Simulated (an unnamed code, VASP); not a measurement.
## Sc in VASP and in the unnamed code

The input POSCAR:

```
Sc
1.0
    3.3280716152      0.0000000000      0.0000000000
   -1.6640358076      2.8821945644      0.0000000000
    0.0000000000      0.0000000000      5.2121495536
Sc
2
Direct
    0.3333333333      0.6666666667      0.2500000000
    0.6666666667      0.3333333333      0.7500000000
```

Contents of INCAR.step1:

```
  ALGO = Normal
  EDIFF = 1E-4
  ENCUT = 520
  GGA = PE
  ISMEAR = -1
  LASPH = True
  LCHARG = False
  LREAL = False
  LWAVE = True
  NBANDS = 18
  NELM = 100
  PREC = Accurate
  SIGMA = 1.0
```

Contents of INCAR.step2:

```
  ALGO = Normal
  EDIFF = 1E-6
  ENCUT = 520
  ISIF = 2
  ISMEAR = -1
  ISTART = 1
  LASPH = True
  LCHARG = True
  LELF = True
  LMIXTAU = True
  LREAL = False
  LVHAR = True
  LWAVE = False
  METAGGA = R2SCAN
  NBANDS = 18
  NELM = 100
  PREC = Accurate
  SIGMA = 1.0
```

File KPOINTS:

```
k-points
0
Gamma
  11 11 6
```

Input for the unnamed code:

```yaml
crystal:
  lattice:
    - [3.3280716152, 0.0, 0.0]
    - [-1.6640358076, 2.8821945644, 0.0]
    - [0.0, 0.0, 5.2121495536]
  atoms:
    - { symbol: Sc, position: [0.3333333333, 0.6666666667, 0.25] }
    - { symbol: Sc, position: [0.6666666667, 0.3333333333, 0.75] }
hamiltonian:
  xc: r2scan
  pseudopotentials:
    kind: paw
    paw:
      Sc: "pseudopotentials/Sc.paw"
basis:
  ecutwfc: 500
  fft_grid_basis: typed
kpoints:
  mp_grid: { grid: [11, 11, 6], shift: [0, 0, 0] }
magnetization:
  spin_polarized: false
scf:
  occupations: { method: fermi_dirac, width: 1.0 }
  lower_state_search: "off"
output:
  stress: true
  write_density: true
  write_potential: true
  elf: true
  volumetric_format: npy
```

Alike in both runs: task single point; functional r2SCAN; k mesh 11 × 11 × 6; occupations fermi-dirac, width 1 eV; no spin polarisation.

|  | VASP | unnamed code |
| --- | --- | --- |
| version | VASP 6.6.1 | unnamed code |
| potentials or method | VASP PAW PBE potentials, release 64 (Sc_sv) | plane waves (500 eV) with PAW, scalar-relativistic |
| plane-wave cutoff (eV) | 520 | 500 |
| valence electrons in the cell | 22 | 22 |

The unnamed code gave:

```
pressure (GPa)                                                : 7.4
traceless stress, the component that is largest in VASP (GPa) : 1.89
```

**Question.** Estimate VASP's values.

**Answer.** Pressure (GPa): 7.2; traceless stress, the component that is largest in VASP (GPa): 1.88.

VASP's potentials were made for PBE, not for r2SCAN. With one functional, cell and mesh, what is left measures potentials, basis and numerics.

How long it took:

|  | VASP | unnamed code |
| --- | --- | --- |
| wall time | not given | 4.5 s |
| run on | 1 core | 2 threads |
| processor | Intel Xeon 6975P-C (Granite Rapids) | Arm Neoverse V2 |
| launch command | `mpirun -np 1 vasp_std > vasp.out` | `dft run input.yaml --threads 2 --pin off --max-ram 5120MiB --backend cpu --events-out ev --progress --plain --runs-dir out` |

Each run was timed once on a host shared with other jobs, which can slow it. A run may also have computed things that aren't shown. The unnamed code was a development build. These times show the scale of the cost.

A closer look at the VASP input:

The output of the VASP run above holds a warning:

```
Your highest band is occupied at some k-points! Unless you are
performing a calculation for an insulator or semiconductor, without
unoccupied bands, you have included TOO FEW BANDS!! Please increase
the parameter NBANDS in file INCAR to ensure that the highest band
is unoccupied at all k-points. It is always recommended to include
a few unoccupied bands to accelerate the convergence of
molecular-dynamics runs (even for insulators or semiconductors),
since the presence of unoccupied bands improves wavefunction
prediction and helps to suppress 'band-crossings'.
```

With 18 bands the highest one wasn't always empty. A run without an empty band can't tell whether further states should be occupied, and if they should, its results are off.

The run was repeated with this line in the INCAR, all else as before:

```
NBANDS = 26
```

The warning no longer appears.

|  | first run | second run |
| --- | --- | --- |
| energy per atom, σ → 0 (eV) | -11.6263 | -11.6039 |
| pressure (GPa) | 7.20 | 7.60 |

With the change the energy per atom rises by 0.0224 eV and the pressure rises by 0.40 GPa. As far as this setting goes, the second run's values are the better ones. The other settings and the input cell are as before, and weren't tested.

Both runs used VASP 6.6.1, the later one in a build with local bug fixes that don't change this comparison.
